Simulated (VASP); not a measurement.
# MgZn3O4 (Cmc2_1) in VASP: a series of runs

Runs on MgZn3O4. Level: PBEsol. Tasks: single point.

Program: VASP 6.6.1. These are calculated values, not measurements. Logs are shortened: lines on timing, memory, paths and dates and some standing lists are left out, and cuts for length are marked.

### 1 The cell of the first run

The structure is orthorhombic, space group Cmc2_1 (No. 36). Conventional cell: a = 6.494 Å, b = 11.248 Å, c = 5.202 Å, α = 90.00°, β = 90.00°, γ = 90.00°. Within 2.6 Å of Mg (site symmetry m) lie 4 O at 1.97 to 1.98 Å. Zn (site symmetry 1) has 4 O at 1.97 to 1.98 Å within 2.6 Å. Within 2.6 Å of Zn (site symmetry m) lie 4 O at 1.97 to 1.98 Å. Within 2.6 Å of O (site symmetry m) lie 2 Mg at 1.97 to 1.98 Å and 2 Zn at 1.98 Å. Within 2.6 Å of O (site symmetry 1) lie 3 Zn at 1.97 to 1.98 Å and 1 Mg at 1.98 Å. O (site symmetry m) has 4 Zn at 1.97 to 1.98 Å within 2.6 Å.

### 2 Single point, PBEsol

INCAR reads:

```
  ALGO = Normal
  EDIFF = 1E-6
  ENCUT = 520
  GGA = PS
  ISIF = 2
  ISMEAR = 0
  LASPH = True
  LCHARG = False
  LREAL = Auto
  LWAVE = False
  NBANDS = 76
  NELM = 60
  PREC = Accurate
  SIGMA = 0.1
```

KPOINTS reads:

```
k-points
0
Gamma
  4 3 3
```

POSCAR reads:

```
MgZn3O4
1.0
    0.0000000000      0.0000000000     -5.2022116200
    3.2471250000      5.6241854800      0.0000000000
    3.2471250000     -5.6241854800      0.0000000000
Mg Zn O
2 6 8
Direct
    0.5000000000      0.1666666700      0.3333333300
    0.0000000000      0.3333333300      0.6666666700
    0.5000000000      0.1666666700      0.8333333300
    0.5000000000      0.6666666700      0.3333333300
    0.5000000000      0.6666666700      0.8333333300
    0.0000000000      0.3333333300      0.1666666700
    0.0000000000      0.8333333300      0.6666666700
    0.0000000000      0.8333333300      0.1666666700
    0.6209900000      0.3333333300      0.6666666700
    0.6209900000      0.3333333300      0.1666666700
    0.6209900000      0.8333333300      0.6666666700
    0.6209900000      0.8333333300      0.1666666700
    0.1209900000      0.1666666700      0.3333333300
    0.1209900000      0.1666666700      0.8333333300
    0.1209900000      0.6666666700      0.3333333300
    0.1209900000      0.6666666700      0.8333333300
```

Potentials or basis: VASP PAW PBE potentials, release 64 (Mg, Zn, O).

Started as:

```sh
cat potpaw_PBE.64/Mg/POTCAR potpaw_PBE.64/Zn/POTCAR potpaw_PBE.64/O/POTCAR > POTCAR
mpirun -np 1 vasp_std > vasp.out
```

OUTCAR:

```text
EDIFF = 1E-6
   ENCUT = 520
   GGA = PS
   ISIF = 2
   ISMEAR = 0
   LASPH = True
   LREAL = Auto
   NELM = 60
   PREC = Accurate

 ion  position               nearest neighbor table
   1  0.500  0.167  0.333-  13 1.97  10 1.98  12 1.98   9 1.98   6 3.21   6 3.21   8 3.21   2 3.21
                             2 3.21   8 3.21   5 3.25   5 3.25   4 3.25   3 3.25   3 3.25   4 3.25
   2  0.000  0.333  0.667-   9 1.97  14 1.98  13 1.98  16 1.98   3 3.21   3 3.21   5 3.21   1 3.21
                             1 3.21   5 3.21   8 3.25   8 3.25   7 3.25   6 3.25   6 3.25   7 3.25
   3  0.500  0.167  0.833-  14 1.97   9 1.98  11 1.98  10 1.98   2 3.21   2 3.21   1 3.25   1 3.25

   4  0.500  0.667  0.333-  15 1.97  12 1.98  10 1.98  11 1.98   1 3.25   1 3.25
   5  0.500  0.667  0.833-  16 1.97  11 1.98  12 1.98   9 1.98   2 3.21   2 3.21   1 3.25   1 3.25

   6  0.000  0.333  0.167-  10 1.97  13 1.98  14 1.98  15 1.98   1 3.21   1 3.21   2 3.25   2 3.25

   7  0.000  0.833  0.667-  11 1.97  16 1.98  15 1.98  14 1.98   2 3.25   2 3.25
   8  0.000  0.833  0.167-  12 1.97  15 1.98  13 1.98  16 1.98   1 3.21   1 3.21   2 3.25   2 3.25

   9  0.621  0.333  0.667-   2 1.97   3 1.98   1 1.98   5 1.98
  10  0.621  0.333  0.167-   6 1.97   1 1.98   4 1.98   3 1.98
  11  0.621  0.833  0.667-   7 1.97   5 1.98   3 1.98   4 1.98
  12  0.621  0.833  0.167-   8 1.97   4 1.98   5 1.98   1 1.98
  13  0.121  0.167  0.333-   1 1.97   6 1.98   2 1.98   8 1.98
  14  0.121  0.167  0.833-   3 1.97   2 1.98   6 1.98   7 1.98
  15  0.121  0.667  0.333-   4 1.97   8 1.98   7 1.98   6 1.98
  16  0.121  0.667  0.833-   5 1.97   7 1.98   2 1.98   8 1.98

  LATTYP: Found a hexagonal cell.
 ALAT       =     6.4942500013
 C/A-ratio  =     0.8010488692

  Lattice vectors:

 A1 = (   3.2471250000,   5.6241854800,   0.0000000000)
 A2 = (   3.2471250000,  -5.6241854800,   0.0000000000)
 A3 = (   0.0000000000,   0.0000000000,  -5.2022116200)

Analysis of symmetry for initial positions (statically):
=====================================================================
 Subroutine PRICEL returns:
 Original cell was already a primitive cell.

 Routine SETGRP: Setting up the symmetry group for a
 hexagonal supercell.

 Subroutine GETGRP returns: Found  4 space group operations
 (whereof  2 operations were pure point group operations)
 out of a pool of 24 trial point group operations.

The static configuration has the point symmetry C_1h.
 The point group associated with its full space group is C_2v.

Analysis of symmetry for dynamics (positions and initial velocities):
=====================================================================
 Subroutine PRICEL returns:
 Original cell was already a primitive cell.

 Routine SETGRP: Setting up the symmetry group for a
 hexagonal supercell.

 Subroutine GETGRP returns: Found  4 space group operations
 (whereof  2 operations were pure point group operations)
 out of a pool of 24 trial point group operations.

The dynamic configuration has the point symmetry C_1h.
 The point group associated with its full space group is C_2v.

 Subroutine INISYM returns: Found  4 space group operations
 (whereof  2 operations are pure point group operations),
 and found     1 'primitive' translations

----------------------------------------------------------------------------------------

                                     Primitive cell

  volume of cell :     190.0101

  direct lattice vectors                    reciprocal lattice vectors
     0.000000000  0.000000000 -5.202211620     0.000000000  0.000000000 -0.192225936
     3.247125000  5.624185480  0.000000000     0.153982369  0.088901762  0.000000000
     3.247125000 -5.624185480  0.000000000     0.153982369 -0.088901762  0.000000000

  length of vectors
     5.202211620  6.494250001  6.494250001     0.192225936  0.177803524  0.177803524

  position of ions in fractional coordinates (direct lattice)
     0.500000000  0.166666670  0.333333330
     0.000000000  0.333333330  0.666666670
     0.500000000  0.166666670  0.833333330
     0.500000000  0.666666670  0.333333330
     0.500000000  0.666666670  0.833333330
     0.000000000  0.333333330  0.166666670
[... 8 lines left out ...]
     0.120990000  0.666666670  0.333333330
     0.120990000  0.666666670  0.833333330

  ion indices of the primitive-cell ions
   primitive index   ion index
                 1           1
                 2           2
                 3           3
                 4           4
                 5           5
                 6           6
[... 8 lines left out ...]
                15          15
                16          16

----------------------------------------------------------------------------------------

 KPOINTS: k-points

Automatic generation of k-mesh.
 Grid dimensions read from file:
 generate k-points for:    4    3    3

 Generating k-lattice:

  Cartesian coordinates                     Fractional coordinates (reciprocal lattice)
     0.000000000  0.000000000 -0.048056484     0.250000000  0.000000000  0.000000000
     0.051327456  0.029633921  0.000000000     0.000000000  0.333333333  0.000000000
     0.051327456 -0.029633921  0.000000000     0.000000000  0.000000000  0.333333333

  Length of vectors
     0.048056484  0.059267841  0.059267841

  Shift w.r.t. Gamma in fractional coordinates (k-lattice)
     0.000000000  0.000000000  0.000000000

 Subroutine IBZKPT returns following result:
 ===========================================

 Found     12 irreducible k-points:

 Following reciprocal coordinates:
            Coordinates               Weight
  0.000000  0.000000  0.000000      1.000000
  0.250000  0.000000  0.000000      2.000000
  0.500000  0.000000  0.000000      1.000000
  0.000000  0.333333  0.000000      4.000000
  0.000000  0.000000  0.333333      2.000000
  0.250000  0.333333  0.000000      8.000000
  0.250000  0.000000  0.333333      4.000000
  0.500000  0.333333  0.000000      4.000000
  0.500000  0.000000  0.333333      2.000000
  0.000000  0.333333  0.333333      2.000000
  0.250000  0.333333  0.333333      4.000000
  0.500000  0.333333  0.333333      2.000000
   k-points           NKPTS =     12   k-points in BZ     NKDIM =     12   number of bands    NBANDS=     76
   number of dos      NEDOS =    301   number of ions     NIONS =     16
   total plane-waves  NPLWV =  92160
   dimension x,y,z NGX =    40 NGY =   48 NGZ =   48
   dimension x,y,z NGXF=    80 NGYF=   96 NGZF=   96
   ions per type =               2   6   8
   NGX,Y,Z   is equivalent  to a cutoff of  12.78, 12.29, 12.29 a.u.
   NGXF,Y,Z  is equivalent  to a cutoff of  25.57, 24.57, 24.57 a.u.
 SYSTEM =  unknown system
   PREC   = accura    normal or accurate (medium, high low for compatibility)
   ISTART =      0    job   : 0-new  1-cont  2-samecut
   ICHARG =      2    charge: 1-file 2-atom 10-const
   ISPIN  =      1    spin polarized calculation?
   LNONCOLLINEAR =      F non collinear calculations
   LSORBIT =      F    spin-orbit coupling
   LASPH  =      T    aspherical Exc in radial PAW
   ENCUT  =  520.0 eV  38.22 Ry    6.18 a.u.   9.67 12.08 12.08*2*pi/ulx,y,z
   NELM   =     60;   NELMIN=  2; NELMDL= -5     # of ELM steps
   EDIFF  = 0.1E-05   stopping-criterion for ELM
   LREAL  =      T    real-space projection
   EDIFFG = 0.1E-04   stopping-criterion for IOM
   NSW    =      0    number of steps for IOM
   IBRION =     -1    ionic relax: 0-MD 1-quasi-New 2-CG
   NFREE  =      0    steps in history (QN), initial steepest desc. (CG)
   ISIF   =      2    stress and relaxation
   ISYM   =      2    0-nonsym 1-usesym 2-fastsym
   POTIM  = 0.5000    time-step for ionic-motion
   TEBEG  =    0.0;   TEEND  =   0.0 temperature during run
   PSTRESS=    0.0 pullay stress
   NELECT =     124.0000    total number of electrons
   NUPDOWN=      -1.0000    fix difference up-down
   EMIN   =  10.00;   EMAX   =-10.00  energy-range for DOS
   EFERMI =   0.00;   METHOD = LEGACY
   ISMEAR =     0;   SIGMA  =   0.10  broadening in eV -4-tet -1-fermi 0-gaus
   EFERMI_NEDOS =   21; number of points for ismear=-14 and -15
   IALGO  =     38    algorithm
   IMIX   =      4    mixing-type and parameters
     AMIX     =   0.40;   BMIX     =  1.00
     AMIX_MAG =   1.60;   BMIX_MAG =  1.00
  volume/ion in A,a.u.               =      11.88        80.14
  Fermi-wavevector in a.u.,A,eV,Ry     =   1.420005  2.683420 27.434977  2.016414
  Thomas-Fermi vector in A             =   2.540966
   LORBIT       =      0    0 simple, 1 ext, 2 COOP (PROOUT), +10 PAW based schemes
   GGA     = PS    functional components
   LHFCALC =     F    Hartree Fock is set to
   AEXX    =    0.0000 exact exchange contribution
   IVDW    =     0    specifies the selected vdW correction
   LEPSILON=     F    determine dielectric tensor
   LRPA    =     F    only Hartree local field effects (RPA)
 non-spin polarized calculation
 Gauss-broadening in eV      SIGMA  =   0.10
  energy-cutoff  :      520.00
  volume of cell :      190.01
 maximum number of plane-waves:      5125
 NGX is ok and might be reduce to    40
   NGX = 19   NGY = 25   NGZ = 25

 number of electron     124.0000058 magnetization

 Free energy of the ion-electron system (eV)
  ---------------------------------------------------
  ext. energy  EPLUGINS =         0.00000000
  ---------------------------------------------------
  free energy    TOTEN  =       -82.85957266 eV

  energy without entropy =      -82.85957266  energy(sigma->0) =      -82.85957266

 E-fermi :   1.5577     XC(G=0): -10.8805

 val. band max:        1.1126969063   @ k =   0.0000   0.0000   0.0000
 cond. band min:       2.3622682499   @ k =   0.0000   0.0000   0.0000
 fundamental gap:      1.2495713436
 Fermi energy:         1.5576709330

 k-point     1 :       0.0000    0.0000    0.0000
  band No.  band energies     occupation
      1     -16.5669      2.00000
      2     -15.9442      2.00000
      3     -15.8713      2.00000
      4     -15.8320      2.00000
      5     -15.7865      2.00000
      6     -15.5941      2.00000
[... 66 lines left out ...]
     73       8.7797      0.00000
     74       9.4769      0.00000
[... 845 lines left out ...]
     73      10.2126      0.00000
     74      10.2126      0.00000
 [bands above 74 left out]

------------------------ aborting loop because EDIFF is reached ----------------------------------------

  FORCE on cell =-STRESS in cart. coord.  units (eV):
  Direction    XX          YY          ZZ          XY          YZ          ZX
  --------------------------------------------------------------------------------------
  -------------------------------------------------------------------------------------
  Total       -0.6995420     -0.6724588      0.8046399      0.0234548      0.0000000     -0.0000000
  in kB       -5.8985835     -5.6702159      6.7847756      0.1977722      0.0000000     -0.0000000
  external PRESSURE =      -1.5946746 kB  Pullay stress =       0.0000000 kB

 VOLUME and BASIS-vectors are now :
 -----------------------------------------------------------------------------
  energy-cutoff  :      520.00
  volume of cell :      190.01
      direct lattice vectors                 reciprocal lattice vectors
     0.000000000  0.000000000 -5.202211620     0.000000000  0.000000000 -0.192225936
     3.247125000  5.624185480  0.000000000     0.153982369  0.088901762  0.000000000
     3.247125000 -5.624185480  0.000000000     0.153982369 -0.088901762  0.000000000

 POSITION                                       TOTAL-FORCE (eV/Angst)
 -----------------------------------------------------------------------------------
      1.62356     -0.93736     -2.60111        -0.079766      0.046053     -0.058967
      3.24713     -1.87473      0.00000         0.079766     -0.046053     -0.058967
      3.24713     -3.74946     -2.60111         0.099875      0.028094     -0.058742
      3.24713      1.87473     -2.60111        -0.102866      0.059390     -0.135866
      4.87069     -0.93736     -2.60111         0.025607     -0.100541     -0.058742
      1.62356      0.93736      0.00000        -0.099875     -0.028094     -0.058742
[... 8 lines left out ...]
      3.24713      1.87473     -0.62942         0.017201     -0.009931      0.053630
      4.87069     -0.93736     -0.62942        -0.083504     -0.022788      0.104719
 -----------------------------------------------------------------------------------
    total drift:                               -0.000004     -0.000077     -0.059967

  FREE ENERGIE OF THE ION-ELECTRON SYSTEM (eV)
  ---------------------------------------------------
  free  energy   TOTEN  =       -82.8595726609 eV

  energy  without entropy=      -82.8595726609  energy(sigma->0) =      -82.85957266
```

Run time: 3.8 min. Hardware: 1 thread of Intel Xeon Platinum 8488C (Sapphire Rapids), shared host; peak memory 0.35 GiB.

Results:

| Quantity | Value |
| --- | --- |
| Free energy | -82.8596 eV |
| Pressure | -0.2 GPa |
| Largest force | 0.180 eV/Å |
| Band gap on the k mesh | 1.25 eV, direct |

Forces on the atoms (eV/Å):
```
Mg  -0.080  0.046 -0.059
Mg   0.080 -0.046 -0.059
Zn   0.100  0.028 -0.059
Zn  -0.103  0.059 -0.136
Zn   0.026 -0.101 -0.059
Zn  -0.100 -0.028 -0.059
Zn   0.103 -0.059 -0.136
Zn  -0.026  0.101 -0.059
O   -0.125  0.072  0.049
O    0.022 -0.084  0.105
O   -0.017  0.010  0.054
O    0.084  0.023  0.105
O    0.125 -0.072  0.049
O   -0.022  0.084  0.105
O    0.017 -0.010  0.054
O   -0.084 -0.023  0.105
```

Stress tensor (GPa, compression positive):
```
-0.59  0.02  0.00
 0.02 -0.57  0.00
 0.00  0.00  0.68
```

Caveat: the PAW data sets were made with another functional, which shifts forces and pressure a little. PBEsol gaps usually lie below the measured ones, often by a third to a half.

### 3 Single point, PBEsol

This run uses another cell than the first one, of 11.80 Å³/atom, 0.994 times its volume.

INCAR reads:

```
PREC = Accurate
ENCUT = 520
EDIFF = 1E-6
ISMEAR = 0
SIGMA = 0.02
LREAL = Auto
LASPH = T
NELM = 100
ALGO = Normal
ISIF = 2
LWAVE = F
LCHARG = F
GGA = PS
NBANDS = 76
```

KPOINTS reads:

```
Automatic mesh
0
Gamma
  6 6 6
```

POSCAR reads:

```
MgZn3O4
1.0
    0.0000000000      0.0000000000     -5.1960053253
    3.2393381412      5.6106982435      0.0000000000
    3.2386556006     -5.6103041785      0.0000000000
Mg Zn O
2 6 8
Direct
    0.4988103654      0.1652917461      0.3305834922
   -0.0011896346      0.3347082539      0.6694165078
    0.5010779764      0.1675837321      0.8330332498
    0.5030152157      0.6656379011      0.3312758022
    0.5010779764      0.6654495177      0.8330332498
    0.0010779764      0.3324162679      0.1669667502
    0.0030152157      0.8343620989      0.6687241978
    0.0010779764      0.8345504823      0.1669667502
    0.6186272819      0.3318556364      0.6637112729
    0.6201908373      0.3325842218      0.1658596097
    0.6209695095      0.8330922626      0.6661845252
    0.6201908373      0.8332753880      0.1658596097
    0.1186272819      0.1681443636      0.3362887271
    0.1201908373      0.1674157782      0.8341403903
    0.1209695095      0.6669077374      0.3338154748
    0.1201908373      0.6667246120      0.8341403903
```

Potentials or basis: VASP PAW PBE potentials, release 64 (Mg, Zn, O).

Started as:

```sh
cat potpaw_PBE.64/Mg/POTCAR potpaw_PBE.64/Zn/POTCAR potpaw_PBE.64/O/POTCAR > POTCAR
mpirun -np 1 vasp_std > vasp.out
```

Run time: 33 min. Hardware: 1 thread of Intel Xeon Platinum 8259CL at 2.50GHz (Skylake/Cascade Lake), shared host; peak memory 0.58 GiB.

The run converged. Its results:

- Free energy: -82.8728 eV
- Pressure: 0.6 GPa
- Largest force: 0.078 eV/Å
- Band gap on the k mesh: 1.26 eV, direct

Forces in eV/Å, atoms in the order of the input:
```
Mg   0.003 -0.002  0.002
Mg  -0.003  0.002  0.002
Zn  -0.004  0.000  0.001
Zn   0.005 -0.003  0.003
Zn  -0.002  0.003  0.001
Zn   0.004  0.000  0.001
Zn  -0.005  0.003  0.003
Zn   0.002 -0.003  0.001
O   -0.055  0.032 -0.045
O   -0.002 -0.066  0.019
O    0.000  0.000 -0.001
O    0.056  0.034  0.019
O    0.055 -0.032 -0.045
O    0.002  0.066  0.019
O    0.000  0.000 -0.001
O   -0.056 -0.034  0.019
```

Levels at points of the mesh, in eV from the valence-band top:
```csv
k point,band 60,band 61,band 62,band 63,band 64,band 65
"(0.00, 0.00, 0.00)",-0.11,-0.04,0.00,1.26,5.57,5.99
"(0.50, 0.00, 0.00)",-0.38,-0.37,-0.37,3.84,3.84,5.82
"(0.00, 0.50, 0.00)",-0.60,-0.33,-0.20,3.47,3.84,6.19
"(0.50, 0.50, 0.00)",-0.94,-0.70,-0.70,4.95,4.95,5.28
"(0.00, 0.00, 0.50)",-0.52,-0.43,-0.30,3.62,3.66,6.10
"(0.50, 0.00, 0.50)",-0.99,-0.69,-0.69,5.00,5.00,5.20
```

Caveat: the PAW data sets were made with another functional, which shifts forces and pressure a little. A k mesh can miss the band edges.

### 4 Single point, PBEsol

This run uses another cell than the first one, of 11.80 Å³/atom, 0.994 times its volume.

INCAR reads:

```
SYSTEM = MgZn3O4
  ALGO = Normal
  EDIFF = 1E-6
  ENCUT = 520
  GGA = PS
  ISIF = 2
  ISMEAR = 0
  LASPH = .TRUE.
  LCHARG = .FALSE.
  LREAL = Auto
  LWAVE = .FALSE.
  NBANDS = 76
  NELM = 100
  PREC = Accurate
  SIGMA = 0.02
```

KPOINTS reads:

```
k-points
0
G
  6 6 6
  0 0 0
```

POSCAR is that of step 3.

Started as:

```sh
cat potpaw_PBE.64/Mg/POTCAR potpaw_PBE.64/Zn/POTCAR potpaw_PBE.64/O/POTCAR > POTCAR
mpirun -np 1 vasp_std > vasp.out
```

It took 22 min on 1 thread of Intel Xeon Platinum 8259CL at 2.50GHz (Skylake/Cascade Lake), shared host; peak memory 0.58 GiB.

The run converged. Its results:

```
Free energy            : -82.8728 eV
Pressure               : 0.6 GPa
Largest force          : 0.078 eV/Å
Band gap on the k mesh : 1.26 eV, direct
```

Forces on the atoms (eV/Å):
```
Mg   0.003 -0.002  0.002
Mg  -0.003  0.002  0.002
Zn  -0.004  0.000  0.001
Zn   0.005 -0.003  0.003
Zn  -0.002  0.003  0.001
Zn   0.004  0.000  0.001
Zn  -0.005  0.003  0.003
Zn   0.002 -0.003  0.001
O   -0.055  0.032 -0.045
O   -0.002 -0.066  0.019
O    0.000  0.000 -0.001
O    0.056  0.034  0.019
O    0.055 -0.032 -0.045
O    0.002  0.066  0.019
O    0.000  0.000 -0.001
O   -0.056 -0.034  0.019
```

Levels at points of the mesh, in eV from the valence-band top:
| k point | band 59 | band 60 | band 61 | band 62 | band 63 | band 64 | band 65 | band 66 |
| --- | --- | --- | --- | --- | --- | --- | --- | --- |
| (0.00, 0.00, 0.00) | -0.63 | -0.11 | -0.04 | 0.00 | 1.26 | 5.57 | 5.99 | 6.37 |
| (0.50, 0.00, 0.00) | -0.38 | -0.38 | -0.37 | -0.37 | 3.84 | 3.84 | 5.82 | 5.82 |
| (0.00, 0.50, 0.00) | -0.64 | -0.60 | -0.33 | -0.20 | 3.47 | 3.84 | 6.19 | 6.27 |
| (0.50, 0.50, 0.00) | -0.94 | -0.94 | -0.70 | -0.70 | 4.95 | 4.95 | 5.28 | 5.28 |
| (0.00, 0.00, 0.50) | -0.52 | -0.52 | -0.43 | -0.30 | 3.62 | 3.66 | 6.10 | 6.42 |
| (0.50, 0.00, 0.50) | -0.99 | -0.99 | -0.69 | -0.69 | 5.00 | 5.00 | 5.20 | 5.20 |

Caveat: the PAW data sets were made with another functional, which shifts forces and pressure a little. A k mesh can miss the band edges.

(Continued in part 2 of 2.)
